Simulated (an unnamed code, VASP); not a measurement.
**GeF2: VASP beside the unnamed code**

Wanted: the spread between two codes on one cell, functional and k mesh. The cell is taken from a series of runs on this material, whose earlier steps may have relaxed, scaled, displaced or heated it; both programs get it as it stands.

Method: plane waves, with VASP 6.6.1 beside it; PBE, in the unnamed code.

## Step 1: Set-up

The cell holds 3 atoms: 1 Ge and 2 F. Its edges and angles: a = 3.773 Å, b = 3.639 Å, c = 27.600 Å, α = 90.0°, β = 90.0°, γ = 121.2°. Vacuum lies along c.

Coordinates:

```cif
data_structure
_symmetry_space_group_name_H-M 'P 1'
_symmetry_Int_Tables_number 1
_cell_length_a 3.7728
_cell_length_b 3.6389
_cell_length_c 27.6000
_cell_angle_alpha 90.000
_cell_angle_beta 90.000
_cell_angle_gamma 121.225
_cell_volume 324.03
loop_
_atom_site_label
_atom_site_type_symbol
_atom_site_fract_x
_atom_site_fract_y
_atom_site_fract_z
_atom_site_occupancy
Ge1 Ge 0.00000 0.00000 0.36232 1
F2 F 0.33326 0.66651 0.39552 1
F3 F 0.66674 0.33349 0.32912 1
```

## Step 2: VASP: zone-centre phonons, PBE, pair 1

Second derivatives magnify differences that forces hide, and they need a tight electronic threshold.

Lines of VASP's logs that name or quote its potential files are left out.

INCAR reads:

```
SYSTEM = GeF2
PREC = Accurate
ENCUT = 600
EDIFF = 1E-08
NELM = 120
ISMEAR = 0
SIGMA = 0.01
LREAL = .FALSE.
ALGO = Normal
GGA = PE
NBANDS = 20
LORBIT = 11
LWAVE = .FALSE.
LCHARG = .FALSE.
ISIF = 2
LDIPOL = .TRUE.
IDIPOL = 3
DIPOL = 0.5 0.5 0.362
LVHAR = .TRUE.
IBRION = 8
LASPH = .TRUE.
GGA_COMPAT = .FALSE.
EFERMI = MIDGAP
NELMDL = -8
KPAR = 2
```

POSCAR reads:

```
GeF2
1.0
    3.7728403662      0.0000000000      0.0000000000
   -1.8864201831      3.1117862873      0.0000000000
    0.0000000000      0.0000000000     27.6000000000
Ge F
1 2
Direct
    0.0000000000      0.0000000000      0.3623188406
    0.3332570176      0.6665140352      0.3955152491
    0.6667429824      0.3334859648      0.3291224321
```

KPOINTS reads:

```
Automatic mesh
0
Gamma
9 9 1
0 0 0
```

Potentials, in the order of the species: Ge_d and F (PBE family, release 64).

Started as:

```bash
$ mpirun -np 2 vasp_std
```

Numbers of over 12 decimals in the logs are rounded to 6 here.

The log of the run:

```text
[banner, memory and clock lines left out]
running    2 mpi-ranks, on    1 nodes
 distrk:  each k-point on    1 cores,    2 groups
 distr:  one band on    1 cores,    1 groups

 POSCAR found type information on POSCAR GeF
 POSCAR found :  2 types and       3 ions
 LDA part: xc-table for (Slater+PW92), standard interpolation
 POSCAR, INCAR and KPOINTS ok, starting setup
 FFT: planning ... GRIDC
 FFT: planning ... GRID_SOFT
 FFT: planning ... GRID
 WAVECAR not read
 entering main loop
       N       E                     dE             d eps       ncg     rms          rms(c)
DAV:   1     0.282688424798E+03    0.28269E+03   -0.12855E+04  1100   0.141E+03
DAV:   2     0.381443478292E+02   -0.24454E+03   -0.23431E+03  1328   0.306E+02
DAV:   3    -0.140113021163E+02   -0.52156E+02   -0.50482E+02  1376   0.157E+02
DAV:   4    -0.155680800242E+02   -0.15568E+01   -0.15514E+01  1312   0.343E+01
DAV:   5    -0.155946466277E+02   -0.26567E-01   -0.26564E-01  1248   0.444E+00
DAV:   6    -0.155951561262E+02   -0.50950E-03   -0.50949E-03  1480   0.563E-01
DAV:   7    -0.155951618614E+02   -0.57352E-05   -0.57352E-05  1332   0.546E-02
DAV:   8    -0.155951622127E+02   -0.35136E-06   -0.35134E-06  1512   0.120E-02    0.782E+00
DAV:   9    -0.137456011708E+02    0.18496E+01   -0.10158E+01  1380   0.328E+01    0.289E+00
DAV:  10    -0.137197239898E+02    0.25877E-01   -0.43028E-01  1056   0.430E+00    0.168E+00
DAV:  11    -0.136987373014E+02    0.20987E-01   -0.10972E-01  1108   0.337E+00    0.303E-01
DAV:  12    -0.136986229640E+02    0.11434E-03   -0.16752E-02  1344   0.122E+00    0.110E-01
DAV:  13    -0.136995403027E+02   -0.91734E-03   -0.16933E-03  1100   0.472E-01    0.333E-02
DAV:  14    -0.136995724671E+02   -0.32164E-04   -0.17180E-04  1400   0.149E-01    0.116E-02
[...]
DAV:  20    -0.136999159471E+02   -0.12692E-04   -0.30925E-07  1220   0.262E-03    0.323E-04
DAV:  21    -0.136999214987E+02   -0.55516E-05   -0.11239E-07  1020   0.191E-03    0.147E-04
DAV:  22    -0.136999232921E+02   -0.17934E-05   -0.22657E-08  1084   0.876E-04    0.115E-04
DAV:  23    -0.136999242487E+02   -0.95654E-06   -0.86403E-09  1084   0.478E-04    0.426E-05
DAV:  24    -0.136999246878E+02   -0.43915E-06   -0.50486E-09  1048   0.654E-04    0.306E-05
DAV:  25    -0.136999247709E+02   -0.83110E-07   -0.69864E-10  1028   0.405E-04    0.914E-06
DAV:  26    -0.136999247811E+02   -0.10164E-07    0.94867E-11   916   0.991E-05    0.810E-06
DAV:  27    -0.136999247898E+02   -0.87330E-08    0.15681E-10   796   0.963E-05
   1 F= -.13699925E+02 E0= -.13699925E+02  d E =0.000000E+00
 Linear response reoptimize wavefunctions to high precision
DAV:   1    -0.136999247953E+02   -0.54392E-08    0.16920E-10   932   0.403E-05
DAV:   2    -0.136999247953E+02    0.54570E-11    0.17379E-10   784   0.169E-05
 Linear response DOF=           6
 Linear response progress:
  Degree of freedom:   1/  6
       N       E                     dE             d eps       ncg     rms          rms(c)
RMM:   1    -0.186716368691E+00   -0.18672E+00    0.24472E+00  1224   0.327E+01
RMM:   2    -0.191516242327E+00   -0.47999E-02   -0.10239E-02  1831   0.751E-01    0.808E-02
RMM:   3    -0.191045113072E+00    0.47113E-03   -0.98017E-04  1903   0.243E-01    0.435E-02
RMM:   4    -0.190452668024E+00    0.59245E-03   -0.21748E-04  2001   0.132E-01    0.839E-03
RMM:   5    -0.190426480396E+00    0.26188E-04   -0.41939E-05  2136   0.531E-02    0.334E-03
RMM:   6    -0.190412630157E+00    0.13850E-04   -0.10770E-05  2109   0.263E-02    0.708E-04
RMM:   7    -0.190414666605E+00   -0.20364E-05   -0.47421E-06  2157   0.139E-02    0.396E-04
RMM:   8    -0.190416050322E+00   -0.13837E-05   -0.15609E-06  2158   0.772E-03    0.312E-04
RMM:   9    -0.190424465788E+00   -0.84155E-05   -0.12329E-06  2140   0.458E-03    0.249E-04
RMM:  10    -0.190421049806E+00    0.34160E-05   -0.20780E-06  2156   0.293E-03    0.963E-05
RMM:  11    -0.190421361574E+00   -0.31177E-06   -0.21656E-06  2222   0.189E-03    0.114E-04
RMM:  12    -0.190421047230E+00    0.31434E-06   -0.15260E-06  2197   0.130E-03    0.169E-04
RMM:  13    -0.190422770073E+00   -0.17228E-05   -0.10676E-06  2203   0.932E-04    0.432E-05
RMM:  14    -0.190424182448E+00   -0.14124E-05   -0.59991E-07  2253   0.676E-04    0.674E-05
RMM:  15    -0.190424217310E+00   -0.34862E-07   -0.82537E-07  2279   0.441E-04    0.593E-05
RMM:  16    -0.190423806524E+00    0.41079E-06   -0.77487E-07  2173   0.341E-04    0.178E-05
RMM:  17    -0.190423697725E+00    0.10880E-06   -0.59689E-07  2252   0.246E-04    0.263E-06
[...]
RMM:   6    -0.190019207481E+00    0.18452E-04   -0.13642E-05  2162   0.288E-02    0.115E-03
RMM:   7    -0.190014845363E+00    0.43621E-05   -0.70743E-06  2195   0.153E-02    0.618E-04
RMM:   8    -0.190014840072E+00    0.52912E-08    0.11155E-05  2177   0.877E-03    0.341E-04
RMM:   9    -0.190024079416E+00   -0.92393E-05   -0.39472E-05  2164   0.512E-03    0.186E-04
RMM:  10    -0.190022753721E+00    0.13257E-05   -0.35939E-06  2194   0.324E-03    0.483E-05
RMM:  11    -0.190024017485E+00   -0.12638E-05   -0.46758E-06  2203   0.212E-03    0.321E-05
RMM:  12    -0.190024025816E+00   -0.83309E-08   -0.33569E-06  2252   0.139E-03    0.154E-05
RMM:  13    -0.190024126503E+00   -0.10069E-06   -0.26719E-06  2297   0.951E-04    0.173E-05
[...]
RMM:  18    -0.202131365325E+00    0.28696E-06    0.42649E-07  2194   0.140E-04    0.504E-06
RMM:  19    -0.202131271384E+00    0.93941E-07    0.21302E-07  2135   0.982E-05    0.257E-06
RMM:  20    -0.202131260215E+00    0.11169E-07    0.13704E-07  2151   0.437E-05    0.237E-06
RMM:  21    -0.202131278793E+00   -0.18578E-07    0.85344E-08  2154   0.261E-05    0.189E-06
RMM:  22    -0.202131321742E+00   -0.42949E-07    0.57609E-08  2145   0.192E-05    0.830E-07
RMM:  23    -0.202131344895E+00   -0.23153E-07    0.36278E-08  2053   0.123E-05    0.924E-07
RMM:  24    -0.202131383199E+00   -0.38303E-07    0.24379E-08  2019   0.101E-05    0.281E-07
RMM:  25    -0.202131389475E+00   -0.62769E-08    0.16899E-08  1954   0.744E-06    0.165E-07
 first order change of Fermi-energy   0.13244E+00
 force on displaced ion       1 direction 3 :   0.000  -0.085   2.161
 Linear response progress:
  Degree of freedom:   4/  6
       N       E                     dE             d eps       ncg     rms          rms(c)
RMM:   1    -0.535338125544E+00   -0.53534E+00    0.68860E-01  3519   0.442E+00
RMM:   2    -0.530611153711E+00    0.47270E-02   -0.10215E-02  2883   0.762E-01    0.888E-02
RMM:   3    -0.531757021787E+00   -0.11459E-02   -0.61844E-04  2871   0.210E-01    0.484E-02
RMM:   4    -0.533000303031E+00   -0.12433E-02   -0.20799E-04  2791   0.117E-01    0.101E-02
RMM:   5    -0.533168459117E+00   -0.16816E-03   -0.27778E-05  3151   0.422E-02    0.438E-03
RMM:   6    -0.533067930941E+00    0.10053E-03   -0.45465E-06  3083   0.176E-02    0.971E-04
RMM:   7    -0.533086554095E+00   -0.18623E-04   -0.79181E-07  3091   0.723E-03    0.379E-04
RMM:   8    -0.533090453574E+00   -0.38995E-05   -0.27127E-07  3239   0.368E-03    0.748E-05
RMM:   9    -0.533091170394E+00   -0.71682E-06   -0.29531E-08  3183   0.155E-03    0.397E-05
RMM:  10    -0.533091224598E+00   -0.54204E-07   -0.11409E-08  3341   0.600E-04    0.184E-05
RMM:  11    -0.533091297283E+00   -0.72685E-07    0.52851E-09  3201   0.241E-04    0.111E-05
RMM:  12    -0.533091261476E+00    0.35807E-07    0.56343E-09  3342   0.114E-04    0.580E-06
RMM:  13    -0.533091247961E+00    0.13515E-07   -0.54242E-09  3174   0.589E-05    0.220E-06
RMM:  14    -0.533091224891E+00    0.23071E-07   -0.96769E-09  2994   0.323E-05    0.154E-06
RMM:  15    -0.533091235581E+00   -0.10691E-07   -0.66280E-09  2723   0.165E-05    0.567E-07
RMM:  16    -0.533091239917E+00   -0.43353E-08   -0.19326E-09  2628   0.107E-05    0.398E-07
 first order change of Fermi-energy  -0.76920E-04
 force on displaced ion       2 direction 1 :  -0.745   0.004  -0.003
 Linear response progress:
  Degree of freedom:   5/  6
       N       E                     dE             d eps       ncg     rms          rms(c)
RMM:   1    -0.535276457593E+00   -0.53528E+00    0.69619E-01  2156   0.446E+00
RMM:   2    -0.530049009118E+00    0.52274E-02   -0.11728E-02  1774   0.789E-01    0.912E-02
RMM:   3    -0.531205373233E+00   -0.11564E-02   -0.62144E-04  1744   0.184E-01    0.501E-02
RMM:   4    -0.532444613412E+00   -0.12392E-02   -0.18692E-04  1841   0.102E-01    0.115E-02
RMM:   5    -0.532599194727E+00   -0.15458E-03   -0.20357E-05  1993   0.327E-02    0.590E-03
RMM:   6    -0.532573803184E+00    0.25392E-04   -0.21215E-06  1927   0.129E-02    0.138E-03
RMM:   7    -0.532556466465E+00    0.17337E-04   -0.45275E-07  2005   0.560E-03    0.468E-04
RMM:   8    -0.532560587576E+00   -0.41211E-05   -0.13330E-07  1976   0.257E-03    0.177E-04
RMM:   9    -0.532563356059E+00   -0.27685E-05   -0.48282E-08  2013   0.132E-03    0.595E-05
RMM:  10    -0.532562398201E+00    0.95786E-06   -0.10344E-08  1898   0.619E-04    0.260E-05
RMM:  11    -0.532562671435E+00   -0.27323E-06   -0.16896E-08  1993   0.343E-04    0.156E-05
RMM:  12    -0.532562681397E+00   -0.99616E-08   -0.15213E-08  2083   0.204E-04    0.897E-06
 first order change of Fermi-energy  -0.18012E+00
 force on displaced ion       2 direction 2 :   0.000  -1.074  -0.252
 Linear response progress:
  Degree of freedom:   6/  6
       N       E                     dE             d eps       ncg     rms          rms(c)
RMM:   1    -0.568043962584E+00   -0.56804E+00    0.47435E-01  2192   0.430E+00
RMM:   2    -0.550081204467E+00    0.17963E-01   -0.13307E-02  1916   0.890E-01    0.129E-01
RMM:   3    -0.550625150296E+00   -0.54395E-03   -0.15400E-03  1907   0.307E-01    0.646E-02
[... 3 lines left out ...]
RMM:   7    -0.551691120584E+00   -0.72739E-05   -0.21570E-06  1977   0.142E-02    0.252E-03
RMM:   8    -0.551700036668E+00   -0.89161E-05   -0.30356E-06  1955   0.756E-03    0.119E-03
RMM:   9    -0.551705502347E+00   -0.54657E-05   -0.27897E-07  1868   0.487E-03    0.796E-04
RMM:  10    -0.551726117321E+00   -0.20615E-04   -0.17211E-06  1940   0.466E-03    0.301E-04
RMM:  11    -0.551727527804E+00   -0.14105E-05    0.24399E-10  1971   0.147E-03    0.226E-04
RMM:  12    -0.551724028634E+00    0.34992E-05   -0.31926E-07  1945   0.142E-03    0.101E-04
RMM:  13    -0.551721576079E+00    0.24526E-05   -0.11182E-06  2035   0.592E-04    0.852E-05
RMM:  14    -0.551718357483E+00    0.32186E-05   -0.73589E-07  1949   0.608E-04    0.369E-05
RMM:  15    -0.551717290663E+00    0.10668E-05    0.18284E-08  1992   0.247E-04    0.253E-05
RMM:  16    -0.551715862621E+00    0.14280E-05   -0.13208E-08  2078   0.191E-04    0.109E-05
RMM:  17    -0.551715446182E+00    0.41644E-06    0.45828E-08  1958   0.981E-05    0.750E-06
RMM:  18    -0.551715090401E+00    0.35578E-06    0.82446E-08  2094   0.762E-05    0.390E-06
RMM:  19    -0.551714985902E+00    0.10450E-06    0.40626E-08  1975   0.729E-05    0.214E-06
RMM:  20    -0.551715042223E+00   -0.56320E-07    0.27748E-08  2072   0.326E-05    0.152E-06
RMM:  21    -0.551715103316E+00   -0.61093E-07    0.10956E-08  2037   0.295E-05    0.751E-07
RMM:  22    -0.551715144353E+00   -0.41037E-07    0.85850E-09  2024   0.140E-05    0.524E-07
RMM:  23    -0.551715167526E+00   -0.23174E-07   -0.49195E-10  1913   0.111E-05    0.211E-07
RMM:  24    -0.551715174409E+00   -0.68830E-08    0.55574E-09  2011   0.755E-06    0.867E-08
 first order change of Fermi-energy  -0.18302E+01
 force on displaced ion       2 direction 3 :   0.000  -0.359  -5.715
 Linear response finished
```

Hardware: 2 MPI ranks of AMD EPYC 9R45 (Zen 5), shared host.

Parts of OUTCAR (step 2):

```text
ion  position               nearest neighbor table
   1  0.000  0.000  0.362-   3 2.27   2 2.27   3 2.34   3 2.34   2 2.34   2 2.34
   2  0.333  0.667  0.396-   1 2.27   1 2.34   1 2.34
   3  0.667  0.333  0.329-   1 2.27   1 2.34   1 2.34

  LATTYP: Found a base centered orthorhombic cell.
 ALAT       =     3.7728403662
 B/A-ratio  =     1.6495721977
 C/A-ratio  =     7.3154433586

 Subroutine GETGRP returns: Found  4 space group operations
 (whereof  2 operations were pure point group operations)

The static configuration has the point symmetry C_1h.
 The point group associated with its full space group is C_2h.

 Found     25 irreducible k-points:

   k-points           NKPTS =     25   k-points in BZ     NKDIM =     25   number of bands    NBANDS=     20

   dimension x,y,z NGX =    30 NGY =   30 NGZ =  224
   dimension x,y,z NGXF=    60 NGYF=   60 NGZF=  448

   ENCUT  =  600.0 eV  44.10 Ry    6.64 a.u.   7.54  7.27 55.12*2*pi/ulx,y,z

   NELECT =      28.0000    total number of electrons

 k-points in reciprocal lattice and weights: Automatic mesh
   0.00000000  0.00000000  0.00000000       0.012
   0.11111111  0.00000000  0.00000000       0.049
   0.22222222 -0.00000000  0.00000000       0.049
   0.33333333  0.00000000  0.00000000       0.049
   0.44444444 -0.00000000  0.00000000       0.049
   0.00000000  0.11111111  0.00000000       0.025
   0.11111111  0.11111111  0.00000000       0.049
   0.22222222  0.11111111  0.00000000       0.049
   0.33333333  0.11111111  0.00000000       0.049
[...]
0.00000000  0.44444444  0.00000000       0.025
   0.11111111  0.44444444  0.00000000       0.025

 dipolmoment           0.000000      0.000000     -0.000001 electrons x Angstroem

 average (electrostatic) potential at core
       1 -84.2484       2 -83.7893       3 -83.7893

  Total       -1.2862216     -0.5485557     -0.0923423      0.0000000      0.0087294      0.0000000
  in kB       -6.3597361     -2.7123394     -0.4565872      0.0000000      0.0431628      0.0000000
  external PRESSURE =      -3.1762209 kB  Pullay stress =       0.0000000 kB

  energy-cutoff  :      600.00
  volume of cell :      324.03
      direct lattice vectors                 reciprocal lattice vectors
     3.772840366  0.000000000  0.000000000     0.265052296  0.160679415  0.000000000
    -1.886420183  3.111786287  0.000000000     0.000000000  0.321358830  0.000000000
     0.000000000  0.000000000 27.600000000     0.000000000  0.000000000  0.036231884

 POSITION                                       TOTAL-FORCE (eV/Angst)
 -----------------------------------------------------------------------------------
      0.00000      0.00000     10.00000         0.000000      0.000000      0.000000
     -0.00000      2.07405     10.91622        -0.000000      0.004952      0.006367
      1.88642      1.03774      9.08378         0.000000     -0.004952     -0.006367
 -----------------------------------------------------------------------------------
    total drift:                                0.000000     -0.000004     -0.000064

 Eigenvectors and eigenvalues of the dynamical matrix
 ----------------------------------------------------

   1 f  =   10.113334 THz    63.543952 2PiTHz  337.344514 cm-1    41.825370 meV
             X         Y         Z           dx          dy          dz
      0.000000  0.000000 10.000000    -0.000000   -0.028252   -0.256834
     -0.000000  2.074049 10.916221     0.000000    0.027723    0.682533
      1.886420  1.037737  9.083779    -0.000000    0.027723    0.682533

   2 f  =    7.340676 THz    46.122829 2PiTHz  244.858600 cm-1    30.358584 meV
             X         Y         Z           dx          dy          dz
      0.000000  0.000000 10.000000     0.000000    0.000000   -0.000000
     -0.000000  2.074049 10.916221    -0.000000    0.243290    0.663935
      1.886420  1.037737  9.083779     0.000000   -0.243290   -0.663935

   3 f  =    6.682930 THz    41.990090 2PiTHz  222.918565 cm-1    27.638367 meV
             X         Y         Z           dx          dy          dz
      0.000000  0.000000 10.000000     0.000000    0.000000   -0.000000
     -0.000000  2.074049 10.916221    -0.000000    0.663935   -0.243290
      1.886420  1.037737  9.083779     0.000000   -0.663935    0.243290

   4 f  =    6.148781 THz    38.633932 2PiTHz  205.101266 cm-1    25.429305 meV
             X         Y         Z           dx          dy          dz
      0.000000  0.000000 10.000000    -0.000000   -0.000000   -0.000000
     -0.000000  2.074049 10.916221    -0.707107   -0.000000    0.000000
      1.886420  1.037737  9.083779     0.707107    0.000000   -0.000000

   5 f  =    0.041300 THz     0.259493 2PiTHz    1.377609 cm-1     0.170802 meV
             X         Y         Z           dx          dy          dz
      0.000000  0.000000 10.000000     0.000000   -0.814807    0.000466
     -0.000000  2.074049 10.916221     0.000000   -0.409932   -0.000126
      1.886420  1.037737  9.083779     0.000000   -0.409932   -0.000126

   6 f  =    0.005679 THz     0.035684 2PiTHz    0.189441 cm-1     0.023488 meV
             X         Y         Z           dx          dy          dz
      0.000000  0.000000 10.000000     0.810856    0.000000   -0.000000
     -0.000000  2.074049 10.916221     0.413832    0.000000    0.000000
      1.886420  1.037737  9.083779     0.413832    0.000000    0.000000

   7 f/i=    3.873155 THz    24.335749 2PiTHz  129.194536 cm-1    16.018074 meV
             X         Y         Z           dx          dy          dz
      0.000000  0.000000 10.000000    -0.000000   -0.008466   -0.966106
     -0.000000  2.074049 10.916221     0.000000    0.007921   -0.182267
      1.886420  1.037737  9.083779     0.000000    0.007921   -0.182267

   8 f/i=    5.253120 THz    33.006329 2PiTHz  175.225238 cm-1    21.725151 meV
             X         Y         Z           dx          dy          dz
      0.000000  0.000000 10.000000     0.000000    0.578981   -0.026004
     -0.000000  2.074049 10.916221    -0.000000   -0.575434    0.030463
      1.886420  1.037737  9.083779     0.000000   -0.575434    0.030463

   9 f/i=    5.326116 THz    33.464976 2PiTHz  177.660116 cm-1    22.027037 meV
             X         Y         Z           dx          dy          dz
      0.000000  0.000000 10.000000    -0.585246   -0.000000    0.000000
     -0.000000  2.074049 10.916221     0.573361   -0.000000   -0.000000
      1.886420  1.037737  9.083779     0.573361    0.000000    0.000000

 ELASTIC MODULI CONTR FROM IONIC RELAXATION (kBar)
 Direction    XX          YY          ZZ          XY          YZ          ZX
 --------------------------------------------------------------------------------
 XX        -116.5643   -123.8879    -97.2727      0.0000     -6.3301      0.0000
 YY        -123.8879   -132.3097   -102.8240      0.0000    -10.5309      0.0000
 ZZ         -97.2727   -102.8240    -81.6661      0.0000     -1.9418      0.0000
 XY           0.0000      0.0000      0.0000     -1.4987     -0.0000     -6.9873
 YZ          -6.3301    -10.5309     -1.9418     -0.0000    -23.0175     -0.0000
 ZX           0.0000      0.0000      0.0000     -6.9873     -0.0000    -32.5769
 --------------------------------------------------------------------------------

 vacuum level on the upper side and lower side of the slab         1.100         1.100
```

The gap is read on the k-mesh alone, so it is an upper bound where the band edges lie off the mesh. Energies printed during the response cycles are not total energies of the cell.

## A fault in the set-up: the dipole correction in a response run

The input of VASP's phonon run in step 2 combines linear response (IBRION = 8) with the dipole correction (LDIPOL). VASP doesn't warn of that, but in this version the combination can spoil the modes that move atoms along the normal. The modes show it: a free slab can be moved in any direction at no cost, so three of them must be zero, yet only two lie within 10 cm⁻¹ of zero.

The rerun leaves the dipole correction out. Changes to INCAR:

```diff
-LDIPOL = .TRUE.
-IDIPOL = 3
-DIPOL = 0.5 0.5 0.362
-LVHAR = .TRUE.
-KPAR = 2
+KPAR = 8
```

KPAR shares the k points among the ranks. The runs side by side:

| run | LDIPOL |
| --- | --- |
| first run | on |
| rerun | off |
| finite displacements | on |

The modes in cm⁻¹, with imaginary ones negative and each column sorted, so that a row need not be the same vibration throughout:

| no. | first run | rerun | finite displacements |
| --- | --- | --- | --- |
| 1 | -177.7 | -177.7 | -177.3 |
| 2 | -175.2 | -175.3 | -174.6 |
| 3 | -129.2 | 0.0 | 0.0 |
| 4 | 0.2 | 0.2 | 0.0 |
| 5 | 1.4 | 1.4 | 0.5 |
| 6 | 205.1 | 205.1 | 205.8 |
| 7 | 222.9 | 222.8 | 224.1 |
| 8 | 244.9 | 244.1 | 244.9 |
| 9 | 337.3 | 256.9 | 261.9 |

Finite displacements (IBRION = 6) are an independent check, and do work with the dipole correction. Row by row, the rerun and that check differ by at most 5.0 cm⁻¹. The first run was on 2 MPI ranks of AMD EPYC 9R45 (Zen 5), shared host. The new runs used another build of VASP 6.6.1, on 8 MPI ranks of AMD EPYC (Zen 4) in a virtual machine, shared host.

Row by row, the first run and the rerun differ most at no. 3 (-129.2 against 0.0 cm⁻¹) and no. 9 (337.3 against 256.9 cm⁻¹). The new values replace the first ones. The other numbers above are still those of the first settings.

(Continued in part 2 of 3.)

[Lines on the potential files, build, host, timing and source positions are cut from VASP's logs without a mark.]

[Logs are printed without paths, hosts, clocks, repeated set-up lines and the standing remarks that a program may print on its own settings, such as how far it seeks lower states.]

[Hosts, paths, dates, database ids (printed as entryN), source tags and the programs' standing remarks are cut or masked in the printed files.]

[VASP runs that did not converge can be left out without a line of their own.]
